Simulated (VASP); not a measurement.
**GW on BiTeI: a test of the settings**

Aim: test the GW correction to the gap of BiTeI. The starting structure is a cell with measured lattice constants from the literature and the atomic positions of a computed structure of the Materials Project. Cell and atoms stay as given.

Method: GW on LDA orbitals, with plane waves and PAW data sets made for GW, in VASP 6.6.1.

## Step 1: Set-up

The structure is trigonal, space group P3m1 (No. 156). Conventional cell: a = 4.339 Å, b = 4.339 Å, c = 6.854 Å, α = 90.00°, β = 90.00°, γ = 120.00°. Nearest to Bi lie 3 Te at 2.98 Å and 3 I at 3.20 Å. Nearest to I lie 3 Bi at 3.20 Å. Nearest to Te lie 3 Bi at 2.98 Å. Farther neighbours and most contacts between anions are not listed.

As a file:

```cif
data_structure
_symmetry_space_group_name_H-M 'P 1'
_symmetry_Int_Tables_number 1
_cell_length_a 4.3391
_cell_length_b 4.3391
_cell_length_c 6.8540
_cell_angle_alpha 90.000
_cell_angle_beta 90.000
_cell_angle_gamma 120.000
_cell_volume 111.76
loop_
_atom_site_label
_atom_site_type_symbol
_atom_site_fract_x
_atom_site_fract_y
_atom_site_fract_z
_atom_site_occupancy
Bi1 Bi 0.00000 0.00000 0.92134 1
I2 I 0.33333 0.66667 0.21109 1
Te3 Te 0.66667 0.33333 0.68688 1
```

## Step 2: G0W0 (response cutoff 100 eV, 3×3×2 mesh)

It reads the orbitals and their derivatives (WAVECAR and WAVEDER) of a run with the empty bands, which follows a ground-state run; neither is shown.

INCAR reads:

```
SYSTEM = BiTeI
PREC = Accurate
ENCUT = 300
ISMEAR = 0
SIGMA = 0.01
LREAL = .FALSE.
GGA = CA
NBANDS = 256
ALGO = EVGW0
NELMGW = 1
ENCUTGW = 100
NOMEGA = 40
PRECFOCK = Fast
NBANDSGW = 24
LWAVE = .FALSE.
LCHARG = .FALSE.
```

POSCAR reads:

```
BiTeI
1.0
    4.3391000738      0.0000000000      0.0000000000
   -2.1695500369      3.7577708935      0.0000000000
    0.0000000000      0.0000000000      6.8540000000
Bi I Te
1 1 1
Direct
    0.0000000000      0.0000000000      0.9213350900
    0.3333333333      0.6666666667      0.2110858600
    0.6666666667      0.3333333333      0.6868790400
```

KPOINTS reads:

```
Automatic mesh
0
Gamma
3 3 2
0 0 0
```

The projector-augmented-wave data sets are Bi_d_GW, I_GW and Te_GW (LDA family, release 64).

The run is started by

```bash
$ mpirun -np 4 vasp_std
```

Log:

```text
[banner, memory and clock lines left out]
running    4 mpi-ranks, on    1 nodes
 distrk:  each k-point on    4 cores,    1 groups
 distr:  one band on    1 cores,    4 groups

 POSCAR found type information on POSCAR BiI Te
 POSCAR found :  3 types and       3 ions
|                                                                             |
|           W    W    AA    RRRRR   N    N  II  N    N   GGGG   !!!           |
|           W    W   A  A   R    R  NN   N  II  NN   N  G    G  !!!           |
|           W    W  A    A  R    R  N N  N  II  N N  N  G       !!!           |
|           W WW W  AAAAAA  RRRRR   N  N N  II  N  N N  G  GGG   !            |
|           WW  WW  A    A  R   R   N   NN  II  N   NN  G    G                |
|           W    W  A    A  R    R  N    N  II  N    N   GGGG   !!!           |
|                                                                             |
|     The default for ENCUTGWSOFT is different in this version of VASP.       |
|     please manually set ENCUTGWSOFT =100 in the INCAR file.                 |
|                                                                             |

 LDA part: xc-table for (Slater(with rela. corr.)+CA(PZ))
 , standard interpolation
 found WAVECAR, reading the header
 POSCAR, INCAR and KPOINTS ok, starting setup
 FFT: planning ... GRIDC
 FFT: planning ... GRID_SOFT
 FFT: planning ... GRID
 reading WAVECAR
 the WAVECAR file was read successfully
 initial charge from wavefunction
 available memory per node:     64.18 GB, setting MAXMEM to     65716

 The Fermi energy was updated, please check that it is located mid-gap
 values below the HOMO (VB) or above the LUMO (CB) will cause erroneous energies
 E-fermi :   3.7023

 calculate exact exchange contribution
 the WAVEDER file was read successfully
|                                                                             |
|           W    W    AA    RRRRR   N    N  II  N    N   GGGG   !!!           |
|           W    W   A  A   R    R  NN   N  II  NN   N  G    G  !!!           |
|           W    W  A    A  R    R  N N  N  II  N N  N  G       !!!           |
|           W WW W  AAAAAA  RRRRR   N  N N  II  N  N N  G  GGG   !            |
|           WW  WW  A    A  R   R   N   NN  II  N   NN  G    G                |
|           W    W  A    A  R    R  N    N  II  N    N   GGGG   !!!           |
|                                                                             |
|     Automatic setting of frequency mesh for GW failed. Frequency mesh       |
|     properly not suitable for determining QP energies. Consider             |
|     increasing number of kpoints.                                           |
|                                                                             |

energies w=
    0.000    0.000    2.587    0.000    5.160    0.000    7.707    0.000
   10.217    0.000   12.683    0.000   15.099    0.000   17.464    0.000
   19.779    0.000   22.048    0.000   24.276    0.000   26.470    0.000
   28.638    0.000   30.789    0.000   32.935    0.000   35.086    0.000
   37.255    0.000   39.454    0.000   41.699    0.000   44.007    0.000
   46.395    0.000   48.885    0.000   51.502    0.000   54.276    0.000
   57.241    0.000   60.439    0.000   63.924    0.000   67.761    0.000
   72.034    0.000   76.852    0.000   82.359    0.000   88.747    0.000
   96.286    0.000  105.355    0.000  116.513    0.000  130.612    0.000
  149.026    0.000  174.102    0.000  210.230    0.000  266.648    0.000
 responsefunction array rank=     264
 LDA part: xc-table for (Slater(with rela. corr.)+CA(PZ))
 , standard interpolation

 min. memory requirement per mpi rank    158.9 MB, per node    635.7 MB

 allocating  10 responsefunctions rank=   264
 shmem allocating  40 responsefunctions rank=   264
 response function shared by NCSHMEM nodes    1
 Doing           10  frequencies on each core in blocks of           40
NQ=   1    0.0000    0.0000    0.0000,
|.........|.........|.........|.........|.........|.........|.........|.........
 performed        203000 updates of chi_q(r,r)
 total number of BLAS operations        112.81 Gflops
NQ=   2    0.3333    0.0000    0.0000,
|.........|.........|.........|.........|.........|.........|.........|.........
 performed        554000 updates of chi_q(r,r)
 total number of BLAS operations        294.14 Gflops
NQ=   3    0.3333    0.3333    0.0000,
|.........|.........|.........|.........|.........|.........|.........|.........
 performed        807000 updates of chi_q(r,r)
 total number of BLAS operations        422.68 Gflops
NQ=   4    0.0000    0.0000    0.5000,
|.........|.........|.........|.........|.........|.........|.........|.........
 performed       1010000 updates of chi_q(r,r)
 total number of BLAS operations        536.35 Gflops
NQ=   5    0.3333    0.0000    0.5000,
|.........|.........|.........|.........|.........|.........|.........|.........
 performed       1361000 updates of chi_q(r,r)
 total number of BLAS operations        720.55 Gflops
NQ=   6    0.3333    0.3333    0.5000,
|.........|.........|.........|.........|.........|.........|.........|.........
 performed       1614000 updates of chi_q(r,r)
 total number of BLAS operations        837.14 Gflops
 resolving degeneracies of screened two electron integrals

 calculate QP shifts <psi_nk| G(iteration)W_0 |psi_nk>: iteration 1
 entering main loop
```

Elapsed: 32 s, on 4 MPI ranks of AMD EPYC 9R45, shared host; peak memory 0.78 GiB.

The logs omit lines about the potential files and the build; timing stands in the text.

OUTCAR, selected parts (step 2):

```text
ion  position               nearest neighbor table
   1  0.000  0.000  0.921-   3 2.98   3 2.98   3 2.98   2 3.20   2 3.20   2 3.20
   2  0.333  0.667  0.211-   1 3.20   1 3.20   1 3.20
   3  0.667  0.333  0.687-   1 2.98   1 2.98   1 2.98

  LATTYP: Found a hexagonal cell.
 ALAT       =     4.3391000738
 C/A-ratio  =     1.5795902107

 Subroutine GETGRP returns: Found  6 space group operations
 (whereof  6 operations were pure point group operations)

The static configuration has the point symmetry C_3v.

 Found      6 irreducible k-points:

   k-points           NKPTS =      6   k-points in BZ     NKDIM =     18   number of bands    NBANDS=    256

   dimension x,y,z NGX =    28 NGY =   28 NGZ =   40
   dimension x,y,z NGXF=    56 NGYF=   56 NGZF=   80

   ENCUT  =  300.0 eV  22.05 Ry    4.70 a.u.   6.13  6.13  9.68*2*pi/ulx,y,z

   NELECT =      30.0000    total number of electrons

  energy-cutoff  :      300.00
  volume of cell :      111.76
      direct lattice vectors                 reciprocal lattice vectors
     4.339100074  0.000000000  0.000000000     0.230462534  0.133057606  0.000000000
    -2.169550037  3.757770894  0.000000000     0.000000000  0.266115213  0.000000000
     0.000000000  0.000000000  6.854000000     0.000000000  0.000000000  0.145900204

 k-points in reciprocal lattice and weights: Automatic mesh
   0.00000000  0.00000000  0.00000000       0.056
   0.33333333  0.00000000  0.00000000       0.333
   0.33333333  0.33333333  0.00000000       0.111
   0.00000000  0.00000000  0.50000000       0.056
   0.33333333  0.00000000  0.50000000       0.333
   0.33333333  0.33333333  0.50000000       0.111

 E-fermi :   3.7023

 QP shifts <psi_nk| G(iteration)W_0 |psi_nk>: iteration 1
 for sc-GW calculations column KS-energies equals QP-energies in previous step
 and V_xc(KS)=  KS-energies - (<T + V_ion + V_H > + <T+V_H+V_ion>^1  + <V_x>^1)
 k-point   1 :       0.0000    0.0000    0.0000
  band No.  KS-energies  QP-energies   sigma(KS)   V_xc(KS)     V^pw_x(r,r')   Z            occupation Imag(sigma)
    ...
     12       1.7414       0.7467     -12.7007     -11.5209     -13.9137       0.8431       2.0000       0.6916
     13       2.3460       1.4933     -12.2360     -11.2235     -13.2052       0.8423       2.0000       0.5936
     14       2.3460       1.4933     -12.2360     -11.2235     -13.2052       0.8423       2.0000       0.5936
     15       2.6145       1.9652     -11.7312     -10.9624     -12.4695       0.8445       2.0000       0.5342
     16       4.5875       5.5745      -9.3710     -10.5266      -6.6859       0.8541       0.0000      -0.5748
     17       5.3892       6.4195      -9.9229     -11.1317      -7.2616       0.8525       0.0000      -0.5882
     18       5.3892       6.4195      -9.9229     -11.1317      -7.2616       0.8525       0.0000      -0.5882
     19       9.1375      10.3291      -6.9568      -8.3311      -3.5239       0.8670       0.0000      -0.8260
    ...

 k-point   2 :       0.3333    0.0000    0.0000
  band No.  KS-energies  QP-energies   sigma(KS)   V_xc(KS)     V^pw_x(r,r')   Z            occupation Imag(sigma)
    ...
     12       0.5654      -0.5268     -12.2549     -10.9636     -13.6394       0.8458       2.0000       0.7869
     13       1.8027       0.8951     -11.7953     -10.7210     -12.7682       0.8449       2.0000       0.6244
     14       2.4169       1.4863     -12.4984     -11.3914     -13.5532       0.8407       2.0000       0.6211
     15       2.7735       2.0511     -12.0176     -11.1604     -12.7284       0.8428       2.0000       0.5305
     16       4.9989       6.0420      -9.2259     -10.4445      -6.4804       0.8560       0.0000      -0.6040
     17       6.0350       7.1321      -9.7069     -10.9909      -6.9470       0.8544       0.0000      -0.6334
     18       6.8838       8.0938      -9.7567     -11.1695      -6.8302       0.8565       0.0000      -0.7007
     19       7.8358       8.8000      -7.0042      -8.1196      -3.8345       0.8645       0.0000      -0.7457
    ...

 k-point   3 :       0.3333    0.3333    0.0000
  band No.  KS-energies  QP-energies   sigma(KS)   V_xc(KS)     V^pw_x(r,r')   Z            occupation Imag(sigma)
    ...
     12      -0.0225      -1.2578     -12.0452     -10.5922     -13.5892       0.8502       2.0000       0.8712
     13       1.1342       0.0649     -11.7515     -10.4868     -12.9687       0.8454       2.0000       0.7130
     14       1.3633       0.3012     -11.5941     -10.3398     -12.8002       0.8467       2.0000       0.7177
     15       2.0989       1.2524     -11.6791     -10.6813     -12.4882       0.8484       2.0000       0.5758
     16       6.9314       8.1745      -9.9523     -11.4053      -6.9772       0.8556       0.0000      -0.7207
     17       7.2462       8.5839     -10.0664     -11.6298      -6.9884       0.8556       0.0000      -0.7557
     18       7.2728       8.6041     -10.1728     -11.7282      -7.1281       0.8559       0.0000      -0.7602
     19       9.0472      10.0715      -7.0181      -8.2022      -3.7131       0.8650       0.0000      -0.8081
    ...

 k-point   4 :       0.0000    0.0000    0.5000
  band No.  KS-energies  QP-energies   sigma(KS)   V_xc(KS)     V^pw_x(r,r')   Z            occupation Imag(sigma)
    ...
     12       1.6717       0.6681     -12.6657     -11.4764     -13.9056       0.8439       2.0000       0.7044
     13       2.5115       1.6621     -12.3524     -11.3423     -13.3044       0.8409       2.0000       0.5842
     14       2.5115       1.6621     -12.3524     -11.3423     -13.3044       0.8409       2.0000       0.5842
     15       3.1125       2.5810     -11.7128     -11.0826     -12.1086       0.8433       2.0000       0.4422
     16       4.2922       5.3138      -9.4470     -10.6420      -6.7891       0.8549       0.0000      -0.5685
     17       5.1422       6.1363      -9.7545     -10.9205      -7.1446       0.8526       0.0000      -0.5693
     18       5.1422       6.1363      -9.7545     -10.9205      -7.1446       0.8526       0.0000      -0.5693
     19       8.9115       9.9728      -6.7434      -7.9681      -3.4940       0.8666       0.0000      -0.7881
    ...

[... 2 further parts left out ...]
```

G0W0 (response cutoff 100 eV, 3×3×2 mesh): the quasiparticle gap on this mesh is 2.733 eV, +1.553 eV from the LDA gap on the same points, with 256 bands.

## Step 3: G0W0 (response cutoff 160 eV, 3×3×2 mesh)

It reads the orbitals and their derivatives (WAVECAR and WAVEDER) of a run with the empty bands, which follows a ground-state run; neither is shown.

Edit INCAR of step 2 so:

```diff
@@ -7,6 +7,6 @@
 GGA = CA
-NBANDS = 256
+NBANDS = 516
 ALGO = EVGW0
 NELMGW = 1
-ENCUTGW = 100
+ENCUTGW = 160
 NOMEGA = 40
```

POSCAR is that of step 2.

KPOINTS is that of step 2.

The run is started by

```bash
$ mpirun -np 4 vasp_std
```

Log:

```text
[banner, memory and clock lines left out]
running    4 mpi-ranks, on    1 nodes
[...]
|                                                                             |
|           W    W    AA    RRRRR   N    N  II  N    N   GGGG   !!!           |
|           W    W   A  A   R    R  NN   N  II  NN   N  G    G  !!!           |
|           W    W  A    A  R    R  N N  N  II  N N  N  G       !!!           |
|           W WW W  AAAAAA  RRRRR   N  N N  II  N  N N  G  GGG   !            |
|           WW  WW  A    A  R   R   N   NN  II  N   NN  G    G                |
|           W    W  A    A  R    R  N    N  II  N    N   GGGG   !!!           |
|                                                                             |
|     The default for ENCUTGWSOFT is different in this version of VASP.       |
|     please manually set ENCUTGWSOFT =160 in the INCAR file.                 |
|                                                                             |

 LDA part: xc-table for (Slater(with rela. corr.)+CA(PZ))
[...]
total number of BLAS operations        966.95 Gflops
NQ=   2    0.3333    0.0000    0.0000,
|.........|.........|.........|.........|.........|.........|.........|.........
 performed       1135000 updates of chi_q(r,r)
 total number of BLAS operations       2492.84 Gflops
NQ=   3    0.3333    0.3333    0.0000,
|.........|.........|.........|.........|.........|.........|.........|.........
 performed       1653000 updates of chi_q(r,r)
 total number of BLAS operations       3496.38 Gflops
NQ=   4    0.0000    0.0000    0.5000,
|.........|.........|.........|.........|.........|.........|.........|.........
 performed       2072000 updates of chi_q(r,r)
 total number of BLAS operations       4396.12 Gflops
NQ=   5    0.3333    0.0000    0.5000,
|.........|.........|.........|.........|.........|.........|.........|.........
 performed       2788000 updates of chi_q(r,r)
 total number of BLAS operations       5969.69 Gflops
NQ=   6    0.3333    0.3333    0.5000,
|.........|.........|.........|.........|.........|.........|.........|.........
 performed       3306000 updates of chi_q(r,r)
 total number of BLAS operations       7048.01 Gflops
 resolving degeneracies of screened two electron integrals

 calculate QP shifts <psi_nk| G(iteration)W_0 |psi_nk>: iteration 1
 entering main loop
[key lines of the parts left out:]
E-fermi :   3.7023
```

Wall time 97 s (4 MPI ranks); peak memory 1.7 GiB; 6.4 min of CPU time.

Parts of OUTCAR (step 3):

```text
 QP shifts <psi_nk| G(iteration)W_0 |psi_nk>: iteration 1
 for sc-GW calculations column KS-energies equals QP-energies in previous step
 and V_xc(KS)=  KS-energies - (<T + V_ion + V_H > + <T+V_H+V_ion>^1  + <V_x>^1)
 k-point   1 :       0.0000    0.0000    0.0000
  band No.  KS-energies  QP-energies   sigma(KS)   V_xc(KS)     V^pw_x(r,r')   Z            occupation Imag(sigma)
    ...
     12       1.7414       0.5454     -12.9410     -11.5209     -13.9137       0.8423       2.0000       0.6844
     13       2.3460       1.3062     -12.4593     -11.2235     -13.2052       0.8414       2.0000       0.5868
     14       2.3460       1.3062     -12.4593     -11.2235     -13.2052       0.8414       2.0000       0.5868
     15       2.6145       1.7850     -11.9454     -10.9624     -12.4695       0.8438       2.0000       0.5278
     16       4.5875       5.4065      -9.5669     -10.5266      -6.6859       0.8534       0.0000      -0.5793
     17       5.3892       6.2354     -10.1377     -11.1317      -7.2616       0.8514       0.0000      -0.5932
     18       5.3892       6.2354     -10.1377     -11.1317      -7.2616       0.8514       0.0000      -0.5932
     19       9.1375      10.2292      -7.0719      -8.3311      -3.5239       0.8670       0.0000      -0.8284
    ...

[... 1 part as in an earlier step ...]

[... 2 further parts left out ...]
[key lines of the parts left out:]
E-fermi :   3.7023
```

G0W0 (response cutoff 160 eV, 3×3×2 mesh): the quasiparticle gap on this mesh is 2.738 eV, +1.558 eV from the LDA gap on the same points, with 516 bands.

## Rerun on a finer frequency grid

The log of the run of step 2 flags a fault:

```text
 -----------------------------------------------------------------------------
|                                                                             |
|           W    W    AA    RRRRR   N    N  II  N    N   GGGG   !!!           |
|           W    W   A  A   R    R  NN   N  II  NN   N  G    G  !!!           |
|           W    W  A    A  R    R  N N  N  II  N N  N  G       !!!           |
|           W WW W  AAAAAA  RRRRR   N  N N  II  N  N N  G  GGG   !            |
|           WW  WW  A    A  R   R   N   NN  II  N   NN  G    G                |
|           W    W  A    A  R    R  N    N  II  N    N   GGGG   !!!           |
|                                                                             |
|     Automatic setting of frequency mesh for GW failed. Frequency mesh       |
|     properly not suitable for determining QP energies. Consider             |
|     increasing number of kpoints.                                           |
|                                                                             |
 -----------------------------------------------------------------------------
```

The input set NOMEGA = 40 and nothing else about the grid, which reaches 267 eV with a spacing of 2.51 eV near 10 eV. Its first step, 2.59 eV, is too large beside a starting gap of 1.18 eV. The warning suggests more k points, but the grid itself can be refined on the same mesh. A coarse grid also brings a wide broadening, because the default CSHIFT goes as OMEGAMAX/NOMEGA, and that shifts the quasiparticle levels.

The cure is more frequencies, with the end of the grid's dense part (OMEGAMAX) set by hand. CSHIFT is fixed as well, or the broadening would change with every grid. After a fresh ground state and empty bands, the GW step runs with these changes:

```diff
-NOMEGA = 40
+NOMEGA = 384
+MAXMEM = 1400
+OMEGAMAX = 30
+CSHIFT = 0.2
```

MAXMEM only caps each rank's memory. Started by `mpirun -np 8 vasp_std`, it gives these band edges in OUTCAR:

```text
 k-point   4 :       0.0000    0.0000    0.5000
  band No.  KS-energies  QP-energies   sigma(KS)   V_xc(KS)     V^pw_x(r,r')   Z            occupation Imag(sigma)
    ...
     15       3.1125       2.9860     -11.2523     -11.0826     -12.1086       0.7455       2.0000       0.0303
     16       4.2922       4.6911     -10.1163     -10.6420      -6.7891       0.7588       0.0000      -0.0422
```

The series that tests it:

| run | NOMEGA | OMEGAMAX (eV) | CSHIFT (eV) | spacing near 10 eV (eV) | grid warning | gap (eV) | wall time |
| --- | --- | --- | --- | --- | --- | --- | --- |
| first run | 40 | default | default | 2.51 | yes | 2.733 | 32 s |
| the same again | 40 | default | default | 2.51 | yes | 2.733 | 32 s |
| test | 192 | 30 | 0.4 | 0.30 | no | 1.721 | 46 s |
| test | 192 | 30 | 0.2 | 0.30 | no | 1.706 | 50 s |
| rerun | 384 | 30 | 0.2 | 0.15 | no | 1.705 | 70 s |

Doubling the grid from 192 to 384 points moves the gap by 1 meV, and the warning is gone. Halving the broadening from 0.4 to 0.2 eV moves it by 15 meV. That leaves about 0.02 eV of doubt from the frequency integration. The first run was on 4 MPI ranks of AMD EPYC 9R45 (Zen 5), shared host. The new runs used another build of VASP 6.6.1, on 8 MPI ranks of AMD EPYC (Zen 3) in a virtual machine, shared host.

Each of these GW runs was repeated in this way:

| run | first gap (eV) | rerun (eV) | change (eV) | NOMEGA | last doubling (eV) | wall time, on various hosts |
| --- | --- | --- | --- | --- | --- | --- |
| G0W0 on LDA, 256 bands, ENCUTGW 100 eV (step 2) | 2.733 | 1.705 | -1.028 | 40 → 384 | -0.001 | 32 s (4 ranks) → 70 s (8 ranks) |
| G0W0 on LDA, 516 bands, ENCUTGW 160 eV (step 3) | 2.738 | 1.716 | -1.022 | 40 → 384 | +0.003 | 97 s (4 ranks) → 3.9 min (12 ranks) |

The coarse grids put every gap too high, by 1.02 to 1.03 eV. The reruns' values replace them. Differences between these gaps change by up to 0.006 eV. Anything else that rests on VASP's first quasiparticle levels still carries the first grid's error. Convergence in the bands, the response cutoff and the k mesh is a separate matter, which this test doesn't settle.

(Part 1 of 3 ends here.)

[Lines on the potential files, build, host, timing and source positions are cut from VASP's logs without a mark.]

[Logs are printed without paths, hosts, clocks, repeated set-up lines and the standing remarks that a program may print on its own settings, such as how far it seeks lower states.]

[Hosts, paths, dates, database ids (printed as entryN), source tags and the programs' standing remarks are cut or masked in the printed files.]
